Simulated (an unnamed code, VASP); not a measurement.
# ZrSe2 in two plane-wave programs

Wanted: the spread between two codes on one cell, functional and k mesh. The cell is taken from a series of runs on this material, whose earlier steps may have relaxed, scaled, displaced or heated it; both programs get it as it stands.

Program: the unnamed code. Level of theory: plane waves, with VASP 6.6.1 beside it; LDA. Results are calculated unless marked as measured.

### Step 1. Set-up

The cell holds 3 atoms: 1 Zr and 2 Se. Cell: a = 3.613 Å, b = 3.559 Å, c = 30.460 Å, α = 90.0°, β = 90.0°, γ = 120.5°. Vacuum lies along c.

### Step 2. The unnamed code: zone-centre phonons, LDA

The unnamed code runs on its PAW soft_1 files.

Second derivatives magnify differences that forces hide, and they need a tight electronic threshold.

input.yaml

```yaml
crystal:
  lattice:
    - [3.6130792839, 0.0, 0.0]
    - [-1.806539642, 3.0664380768, 0.0]
    - [0.0, 0.0, 30.46]
  atoms:
    - { symbol: Zr, position: [0.3314582705, 0.6629165409, 0.3282994091] }
    - { symbol: Se, position: [0.6676041981, 0.3352083962, 0.3835510295] }
    - { symbol: Se, position: [0.6676041981, 0.3352083962, 0.2730477887] }
  periodic: [true, true, false]
kpoints:
  mp_grid: { grid: [9, 9, 1] }
hamiltonian:
  xc: lda
  pseudopotentials: { kind: paw, paw: { folder: soft_1 }, xc_functional: pbe }
scf:
  occupations: { method: fixed }
output:
  eigenvalues: true
phonons:
  method: dfpt
```

The run is started by

```console
> dft run input.yaml --threads 4 --pin off --max-ram 16384MiB --backend cpu --events-out ev --progress --plain --runs-dir out
```

Numbers of over 12 decimals in the logs are rounded to 6 here.

The log of the run:

```text
Warning: crystal.symmetry: narrowed to the stabiliser of the run's FFT grids — unitary ops 4 → 2. A phonons.method: dfpt run fills in the rows of the dynamical matrix that it does not solve by its symmetry operations, which is exact only for operations that map its FFT grids onto themselves: filled in by any other, the frequencies could depend on the order in which like atoms are typed, or, by more than the grids' own error, on where the crystal sits among the grids' points. Excluded: 2 operations. The run can therefore solve more perturbations, solve them on more k-points, or both, and cost more. [rest of the remark cut]
Engine: dft, aarch64-unknown-linux-gnu
Pseudopotentials: kind: paw
Pseudopotential: Zr, paw, valence charge 12, recommended cutoff 420 eV (normal), soft_1/Zr.paw
Pseudopotential: Se, paw, valence charge 16, recommended cutoff 420 eV (normal), soft_1/Se.paw
Functional definition: SPW92
  exchange = slater_x
  correlation = pw_c
Crystal: 3 atoms, lattice volume = 337.475 Å³
Basis set: ecut = 420 eV, 6493 PW (Γ), exchange–correlation on 60×60×432 points (8 copies of the dense FFT grid, shifted against one another)
Bands: 27, of which v1, the nominal top of the filled ones, is band 22 counted from 1 (21 counted from 0)
Symmetry: 4 space group operations
k-points: 25 of 81 (irreducible under 2 space group operations, time reversal used)
Non-local potential: Zr, projectors of the file, l = 0: 3, l = 1: 2, l = 2: 2, l = 3: 1
Non-local potential: Se, projectors of the file, l = 0: 2, l = 1: 2, l = 2: 3, l = 3: 1
PAW form: soft (Blöchl's): semilocal exchange-correlation on the pseudo side does not see the compensation charge
PAW frozen core: Zr, regenerated for the run's functional, and the local potential with it (the file was generated under x = pbe(κ = 0.804, μ = 0.219515), c = pbe(β = 0.066725))
PAW frozen core: Se, regenerated for the run's functional, and the local potential with it (the file was generated under x = pbe(κ = 0.804, μ = 0.219515), c = pbe(β = 0.066725))
PAW one-centre angular grid: Zr, 590 points (default); XC on 64 Gauss nodes
PAW one-centre angular grid: Se, 590 points (default); XC on 64 Gauss nodes
Initial density: superposition of atomic densities (neutral atoms: chi_scale 0, normalization atom)
Initial wavefunctions: pseudopotential atomic-orbital guess
Functional: x = slater, c = lda
SCF iter   1: F=—  HF=-14848.022104 eV  |F-HF|=—  |Δ(HF+E_count)|=         —  Δρ=1.76e-2  dr2=1.62e0  ethr=3.10e-3  ⟨swp⟩=7.2  Hψ=3079  notcnv=0  defer=66
preconditioner: auto → Resta (q_TF=auto, 1.943 Å⁻¹)  ε∞=1.9  [insulator: Δε(μ)=0.994 eV  Ē_g=8.394 eV  n_scr=18 (ndim 8)  ℏωp=8.1 eV  f_vac=0.760  ε∞_Penn≈1.9  vacuum switching on, ρ_ref=5.1e-3 e/Å³]
SCF iter   2: F=—  HF=-14847.511627 eV  |F-HF|=—  |Δ(HF+E_count)|=   5.10e-1  Δρ=7.16e-3  dr2=2.45e-1  ethr=3.10e-3  ⟨swp⟩=3.2  Hψ=1377  notcnv=0  defer=60
SCF iter   3: F=—  HF=-14847.484069 eV  |F-HF|=—  |Δ(HF+E_count)|=   2.76e-2  Δρ=4.58e-3  dr2=2.09e-1  ethr=5.57e-4  ⟨swp⟩=4.3  Hψ=1365  notcnv=0  defer=72
SCF iter   4: F=—  HF=-14847.450943 eV  |F-HF|=—  |Δ(HF+E_count)|=   3.31e-2  Δρ=1.68e-3  dr2=9.38e-3  ethr=4.75e-4  ⟨swp⟩=3.0  Hψ=923  notcnv=0  defer=74
SCF iter   5: F=—  HF=-14847.450177 eV  |F-HF|=—  |Δ(HF+E_count)|=   7.66e-4  Δρ=3.82e-4  dr2=3.39e-4  ethr=2.13e-5  ⟨swp⟩=3.4  Hψ=1294  notcnv=0  defer=75
SCF iter   6: F=—  HF=-14847.450247 eV  |F-HF|=—  |Δ(HF+E_count)|=   7.00e-5  Δρ=9.46e-5  dr2=2.09e-5  ethr=7.71e-7  ⟨swp⟩=3.4  Hψ=1495  notcnv=0  defer=75
SCF iter   7: F=—  HF=-14847.450255 eV  |F-HF|=—  |Δ(HF+E_count)|=   7.73e-6  Δρ=2.20e-5  dr2=2.12e-6  ethr=4.75e-8  ⟨swp⟩=4.0  Hψ=1389  notcnv=0  defer=71
SCF iter   8: F=—  HF=-14847.450328 eV  |F-HF|=—  |Δ(HF+E_count)|=   7.38e-5  Δρ=3.39e-6  dr2=4.20e-8  ethr=4.82e-9  ⟨swp⟩=3.5  Hψ=1416  notcnv=0  defer=70
SCF iter   9: F=—  HF=-14847.450328 eV  |F-HF|=—  |Δ(HF+E_count)|=   8.09e-8  Δρ=6.77e-7  dr2=2.56e-9  ethr=9.54e-11  ⟨swp⟩=3.2  Hψ=1119  notcnv=0  defer=70
SCF iter  10: F=—  HF=-14847.450328 eV  |F-HF|=—  |Δ(HF+E_count)|=   1.45e-8  Δρ=2.44e-7  dr2=2.42e-10  ethr=5.82e-12  ⟨swp⟩=3.4  Hψ=1243  notcnv=0  defer=69
SCF iter  11: F=-14847.450328 eV  HF=-14847.450328 eV  |F-HF|=3.64e-10  |Δ(HF+E_count)|=  8.00e-10  Δρ=6.00e-8  dr2=1.99e-11  ethr=1.00e-12  ⟨swp⟩=25.0  Hψ=6415  notcnv=0
SCF 1 converged in 11 iterations: F = -14847.450328 eV  dr2 = 1.99e-11
  greatest PAW one-centre occupation: 1.000 electrons in one spin orbital (limit 2), on the Se atom at site 2 (counted from 0), in its partial waves of l = 2
DFPT response loops at Γ: preconditioner auto → none (the input reference at scf.mixing.eps_inf says where Resta's filter doesn't serve); β = 0.50; Broyden in place of MSR1
SCF converged after 11 iterations
Free energy (F): -14847.450328 eV
Harris-Foulkes:  -14847.450328 eV  (|F-HF|=3.64e-10)
Internal energy: -14847.450328 eV  (E = F + TS)
E sigma→0 (E₀):  -14847.450328 eV
Fermi energy:    -6.448579 eV
--- Per-component energies (eV) ---
  E_band       = -1536.882310
  E_kinetic    = 541.865140
  E_local      = -98754.938386  (includes V_loc(G=0)·N_el)
  E_nonlocal   = -623.095942
  E_hartree    = 49075.314213
  E_xc         = -324.529507
  E_vxc        = -365.443705  (∫ρ·V_xc dr)
  E_paw        = -6950.352191  (= ΣΔE_a)
  E_vpaw       = -485.896238  (= ΣTr[D̂ρ^β])
  E_aug_tail   = -0.000782  (compensation charges beyond the density's cutoff)
  E_ewald      = 42183.482006
  E_core_change = 4.805120  (= ΣΔE_core)
  E_smearing   = -0.000000  (= −TS)
  E_closure    = -0.000000  (closes the sum)
  Σ components = -14847.450328   (vs F -14847.450328, Δ=0.00e0)
--- Band table (eV; the first three rows and the last of 25) ---
  k-point 0: bands = [... 18 lower, -7.4925, -7.0482, -6.6756, -6.5022, -4.5896, -2.6358, -2.6063, -2.6048, ... 1 higher]
  k-point 1: bands = [... 18 lower, -7.5300, -7.4407, -6.9265, -6.4744, -4.7358, -2.7956, -2.7592, -2.7476, ... 1 higher]
  k-point 2: bands = [... 18 lower, -8.2110, -7.4370, -7.2391, -6.6870, -5.2605, -2.8975, -2.8831, -2.6352, ... 1 higher]
  k-point 24: bands = [... 18 lower, -9.0268, -8.1772, -7.7912, -6.7925, -5.4988, -2.8799, -2.4331, -2.0927, ... 1 higher]
--- Phonons (Γ-DFPT): 9 representative perturbations + reference, on 25 of 81 k-points (Σ response iterations 44) ---
  ASR residual: 5.141e-5 → 0.000e0 eV/Å²; symmetrization residual: 1.337e-5 eV/Å²
  The last average, over the group as it would stand without the narrowing to the FFT grids, took up to 1.428e-5 eV/Å² of the zone centre's force constants
  ASR residual per site (eV/Å²): 2.30e-5 3.54e-5 5.14e-5
  Γ frequencies (cm⁻¹): 0.00 0.00 0.00 64.58 74.37 184.17 196.08 218.52 265.27
  non-analytic LO–TO correction: not included (Born effective charges unavailable; polar crystals: no LO–TO splitting at Γ)
```

Wall time 84 s (4 threads of Arm Neoverse V1, shared host); peak memory 1.2 GiB.

(Part 1 of 2 ends here.)

[Lines on the potential files, build, host, timing and source positions are cut from VASP's logs without a mark.]

[Logs are printed without paths, hosts, clocks, repeated set-up lines and the standing remarks that a program may print on its own settings, such as how far it seeks lower states.]

[Hosts, paths, dates, database ids (printed as entryN), source tags and the programs' standing remarks are cut or masked in the printed files.]

[VASP runs that did not converge can be left out without a line of their own.]
